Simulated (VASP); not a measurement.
# Ru (P6_3/mmc) in VASP: vibrations by perturbation theory with LDA

Aim: the vibrations by perturbation theory of Ru with LDA.

All numbers are computed with VASP 6.6.1; they aren't measurements. Logs are shortened: lines on timing, memory, paths and dates and some standing lists are left out, and cuts for length are marked.

## Step 1: The cell of the first run

Symmetry: P6_3/mmc, No. 194, hexagonal system. Conventional cell: a = 2.676 Å, b = 2.676 Å, c = 4.225 Å, α = 90.00°, β = 90.00°, γ = 120.00°. Within 3.5 Å of Ru (site symmetry -6m2) lie 12 Ru at 2.62 to 2.68 Å.

## Step 2: Vibrations by perturbation theory, LDA

INCAR

```
SYSTEM = Ru
PREC = Accurate ; ENCUT = 520
EDIFF = 1E-8 ; ISMEAR = -1
SIGMA = 0.15 ; LREAL = .FALSE.
LASPH = .TRUE. ; NELM = 80
ALGO = Normal ; ISIF = 2
LWAVE = .FALSE. ; LCHARG = .TRUE.
GGA = CA ; IBRION = 8
NSW = 1
```

KPOINTS

```
Automatic mesh
0
G
  18 18 8
  0 0 0
```

POSCAR

```
Ru
1.0
    2.6764717861      0.0000000000      0.0000000000
   -1.3382358931      2.3178925593      0.0000000000
    0.0000000000      0.0000000000      4.2251287888
Ru
2
Direct
    0.3333333333      0.6666666667      0.2500000000
    0.6666666667      0.3333333333      0.7500000000
```

Potentials or basis: VASP PAW LDA potentials, release 64 (Ru_pv).

On the command line:

```sh
$ cat potpaw_LDA.64/Ru_pv/POTCAR > POTCAR
$ mpirun -np 1 vasp_std > vasp.out
```

OUTCAR:

```text
SYSTEM = Ru
   PREC = Accurate
   ENCUT = 520
   EDIFF = 1E-8
   ISMEAR = -1
   LREAL = .FALSE.
   LASPH = .TRUE.
   NELM = 80
   ISIF = 2
   GGA = CA
   IBRION = 8
   NSW = 1

 ion  position               nearest neighbor table
   1  0.333  0.667  0.250-   2 2.62   2 2.62   2 2.62   2 2.62   2 2.62   2 2.62
   2  0.667  0.333  0.750-   1 2.62   1 2.62   1 2.62   1 2.62   1 2.62   1 2.62

  LATTYP: Found a hexagonal cell.
 ALAT       =     2.6764717861
 C/A-ratio  =     1.5786188409

  Lattice vectors:

 A1 = (   2.6764717861,   0.0000000000,   0.0000000000)
 A2 = (  -1.3382358931,   2.3178925593,   0.0000000000)
 A3 = (   0.0000000000,   0.0000000000,   4.2251287888)

Analysis of symmetry for initial positions (statically):
=====================================================================
 Subroutine PRICEL returns:
 Original cell was already a primitive cell.

 Routine SETGRP: Setting up the symmetry group for a
 hexagonal supercell.

 Subroutine GETGRP returns: Found 24 space group operations
 (whereof 12 operations were pure point group operations)
 out of a pool of 24 trial point group operations.

The static configuration has the point symmetry D_3d.
 The point group associated with its full space group is D_6h.

Analysis of symmetry for dynamics (positions and initial velocities):
=====================================================================
 Subroutine PRICEL returns:
 Original cell was already a primitive cell.

 Routine SETGRP: Setting up the symmetry group for a
 hexagonal supercell.

 Subroutine GETGRP returns: Found 24 space group operations
 (whereof 12 operations were pure point group operations)
 out of a pool of 24 trial point group operations.

The dynamic configuration has the point symmetry D_3d.
 The point group associated with its full space group is D_6h.

 Subroutine INISYM returns: Found 24 space group operations
 (whereof 12 operations are pure point group operations),
 and found     1 'primitive' translations

----------------------------------------------------------------------------------------

                                     Primitive cell

  volume of cell :      26.2117

  direct lattice vectors                    reciprocal lattice vectors
     2.676471786  0.000000000  0.000000000     0.373626206  0.215713191  0.000000000
    -1.338235893  2.317892559  0.000000000     0.000000000  0.431426382  0.000000000
     0.000000000  0.000000000  4.225128789     0.000000000  0.000000000  0.236679176

  length of vectors
     2.676471786  2.676471786  4.225128789     0.431426382  0.431426382  0.236679176

  position of ions in fractional coordinates (direct lattice)
     0.333333333  0.666666667  0.250000000
     0.666666667  0.333333333  0.750000000

  ion indices of the primitive-cell ions
   primitive index   ion index
                 1           1
                 2           2

----------------------------------------------------------------------------------------

 KPOINTS: Automatic mesh

Automatic generation of k-mesh.
 Grid dimensions read from file:
 generate k-points for:   18   18    8

 Generating k-lattice:

  Cartesian coordinates                     Fractional coordinates (reciprocal lattice)
     0.020757011  0.011984066  0.000000000     0.055555556  0.000000000  0.000000000
     0.000000000  0.023968132  0.000000000     0.000000000  0.055555556  0.000000000
     0.000000000  0.000000000  0.029584897     0.000000000  0.000000000  0.125000000

  Length of vectors
[... 89 lines left out ...]
 maximum number of plane-waves:       732
 NGX is ok and might be reduce to    20
   NGX =  9   NGY =  9   NGZ = 15

--------------------------------------- Ionic step        1  -------------------------------------------

 number of electron      27.9999992 magnetization

 Free energy of the ion-electron system (eV)
  ---------------------------------------------------
  ext. energy  EPLUGINS =         0.00000000
  ---------------------------------------------------
  free energy    TOTEN  =       -21.44979419 eV

  energy without entropy =      -21.33392414  energy(sigma->0) =      -21.39185917

 E-fermi :  13.3769     XC(G=0): -14.5979

 val. band max:       13.3642865827   @ k =   0.4444   0.1111   0.5000
 cond. band min:      13.3771707171   @ k =   0.0556  -0.0000   0.3750
 fundamental gap:      0.0128841344
 Fermi energy:        13.3769180920

 k-point     1 :       0.0000    0.0000    0.0000
  band No.  band energies     occupation
      1     -30.2490      2.00000
      2     -29.1796      2.00000
      3     -29.1796      2.00000
      4     -28.9844      2.00000
      5     -28.9844      2.00000
      6     -28.9368      2.00000
[... 481 lines left out ...]
      5     -29.2706      2.00000
      6     -29.1794      2.00000
[... 10 lines left out ...]
     17      17.3006      0.00000
     18      21.0437      0.00000

 [... further k-points ...]

------------------------ aborting loop because EDIFF is reached ----------------------------------------

  FORCE on cell =-STRESS in cart. coord.  units (eV):
  Direction    XX          YY          ZZ          XY          YZ          ZX
  --------------------------------------------------------------------------------------
  -------------------------------------------------------------------------------------
  Total        0.1453629      0.1453629      0.1611096     -0.0000000      0.0000000      0.0000000
  in kB        8.8852216      8.8852216      9.8477268     -0.0000000      0.0000000      0.0000000
  external PRESSURE =       9.2060567 kB  Pullay stress =       0.0000000 kB

 VOLUME and BASIS-vectors are now :
 -----------------------------------------------------------------------------
  energy-cutoff  :      520.00
  volume of cell :       26.21
      direct lattice vectors                 reciprocal lattice vectors
     2.676471786  0.000000000  0.000000000     0.373626206  0.215713191  0.000000000
    -1.338235893  2.317892559  0.000000000     0.000000000  0.431426382  0.000000000
     0.000000000  0.000000000  4.225128789     0.000000000  0.000000000  0.236679176

 POSITION                                       TOTAL-FORCE (eV/Angst)
 -----------------------------------------------------------------------------------
     -0.00000      1.54526      1.05628        -0.000000      0.000000      0.000000
      1.33824      0.77263      3.16885         0.000000      0.000000      0.000000
 -----------------------------------------------------------------------------------
    total drift:                               -0.000000      0.000000     -0.000000

  FREE ENERGIE OF THE ION-ELECTRON SYSTEM (eV)
  ---------------------------------------------------
  free  energy   TOTEN  =       -21.4497941946 eV

  energy  without entropy=      -21.3339241421  energy(sigma->0) =      -21.39185917

[... ionic steps 2 to 3 ...]

--------------------------------------- Ionic step        4  -------------------------------------------

------------------------ aborting loop because EDIFF is reached ----------------------------------------

[... ionic steps 5 to 5 ...]

--------------------------------------- Ionic step        6  -------------------------------------------

 Free energy of the ion-electron system (eV)
  ---------------------------------------------------
  ---------------------------------------------------
  free energy    TOTEN  =        -0.73396694 eV

  energy without entropy =       -0.73396694

------------------------ aborting loop because EDIFF is reached ----------------------------------------

 INTERNAL STRAIN TENSOR  FOR ION    1  DIRECTION 3   (eV/Angst):
 -----------------------------------------------------------------------------
    -0.07827  0.00000  0.00000
     0.00000 -0.07827 -0.00000
    -0.00000  0.00000  0.16295

 INTERNAL STRAIN TENSOR FOR ION    2 for displacements in x,y,z  (eV/Angst):
          X           Y           Z          XY          YZ          ZX
  --------------------------------------------------------------------------------
  x    -0.00000     0.00000    -0.00000     3.24292     0.00000     0.00000
  y     3.24292    -3.24292     0.00000     0.00000     0.00000     0.00000
  z     0.00000     0.00000     0.00000     0.00000     0.00000    -0.00000

 SECOND DERIVATIVES (NOT SYMMETRIZED)
 ------------------------------------
               1X          1Y          1Z          2X          2Y          2Z
  1X    -7.715110    0.000000    0.000000    7.715110   -0.000000    0.000000
  1Y     0.000000   -7.715110    0.000000   -0.000000    7.715110    0.000000
  1Z    -0.000000   -0.000000  -13.799659    0.000000    0.000000   13.799659
  2X     7.715110   -0.000000    0.000000   -7.715110    0.000000    0.000000
  2Y    -0.000000    7.715110    0.000000    0.000000   -7.715110    0.000000
  2Z     0.000000    0.000000   13.799659   -0.000000   -0.000000  -13.799659

 Eigenvectors and eigenvalues of the dynamical matrix
 ----------------------------------------------------

   1 f  =    8.169374 THz    51.329690 2PiTHz  272.500982 cm-1    33.785801 meV
             X         Y         Z           dx          dy          dz
     -0.000000  1.545262  1.056282     0.000000    0.000000    0.707107
      1.338236  0.772631  3.168847    -0.000000   -0.000000   -0.707107
[... 11 lines left out ...]
   4 f  =    0.000000 THz     0.000000 2PiTHz    0.000001 cm-1     0.000000 meV
             X         Y         Z           dx          dy          dz
     -0.000000  1.545262  1.056282     0.693126    0.139706   -0.007691
      1.338236  0.772631  3.168847     0.693126    0.139706   -0.007691

   5 f/i=    0.000000 THz     0.000000 2PiTHz    0.000002 cm-1     0.000000 meV
             X         Y         Z           dx          dy          dz
     -0.000000  1.545262  1.056282    -0.015068    0.035893   -0.706034
      1.338236  0.772631  3.168847    -0.015068    0.035893   -0.706034

   6 f/i=    0.000000 THz     0.000001 2PiTHz    0.000003 cm-1     0.000000 meV
             X         Y         Z           dx          dy          dz
     -0.000000  1.545262  1.056282    -0.139104    0.692238    0.038160
      1.338236  0.772631  3.168847    -0.139104    0.692238    0.038160

--------------------------------------------------------------------------------------------------------

 ELASTIC MODULI CONTR FROM IONIC RELAXATION (kBar)
 Direction    XX          YY          ZZ          XY          YZ          ZX
 --------------------------------------------------------------------------------
 XX         -83.3193     83.3193     -0.0000      0.0000      0.0000     -0.0000
 YY          83.3193    -83.3193      0.0000      0.0000      0.0000      0.0000
 ZZ          -0.0000      0.0000     -0.0000      0.0000      0.0000      0.0000
 XY           0.0000      0.0000      0.0000    -83.3193      0.0000      0.0000
 YZ           0.0000      0.0000      0.0000      0.0000      0.0000      0.0000
 ZX          -0.0000      0.0000      0.0000      0.0000      0.0000     -0.0000
 --------------------------------------------------------------------------------
```

Run time: 6.7 min. Hardware: 1 thread of Intel Xeon 6975P-C (Granite Rapids), shared host; peak memory 0.75 GiB.

What came out:

| Property | Result |
| --- | --- |
| Highest phonon frequency at Γ | 273 cm⁻¹ |

Phonon frequencies in cm⁻¹ (negative: imaginary):
```tsv
q point	frequencies
(0.000, 0.000, 0.000)	0 0 0 204 204 273
```

Checking the settings:

The output of the VASP run above holds a warning:

```
Your highest band is occupied at some k-points! Unless you are
performing a calculation for an insulator or semiconductor, without
unoccupied bands, you have included TOO FEW BANDS!! Please increase
the parameter NBANDS in file INCAR to ensure that the highest band
is unoccupied at all k-points. It is always recommended to include
a few unoccupied bands to accelerate the convergence of
molecular-dynamics runs (even for insulators or semiconductors),
since the presence of unoccupied bands improves wavefunction
prediction and helps to suppress 'band-crossings'.
```

With 18 bands the highest one wasn't always empty. A run without an empty band can't tell whether further states should be occupied, and if they should, its results are off.

The run was repeated with this line in the INCAR, and nothing else changed:

```
NBANDS = 26
```

The warning no longer appears.

|  | first run | second run |
| --- | --- | --- |
| highest mode of the calculated cell (cm⁻¹) | 273 | 272 |

Here the values hardly move, which could only be known by checking.

Both runs used VASP 6.6.1, the later one in a build with local bug fixes. The second took 8.1 min on one core of an Intel Xeon Platinum 8375C, on a shared host.
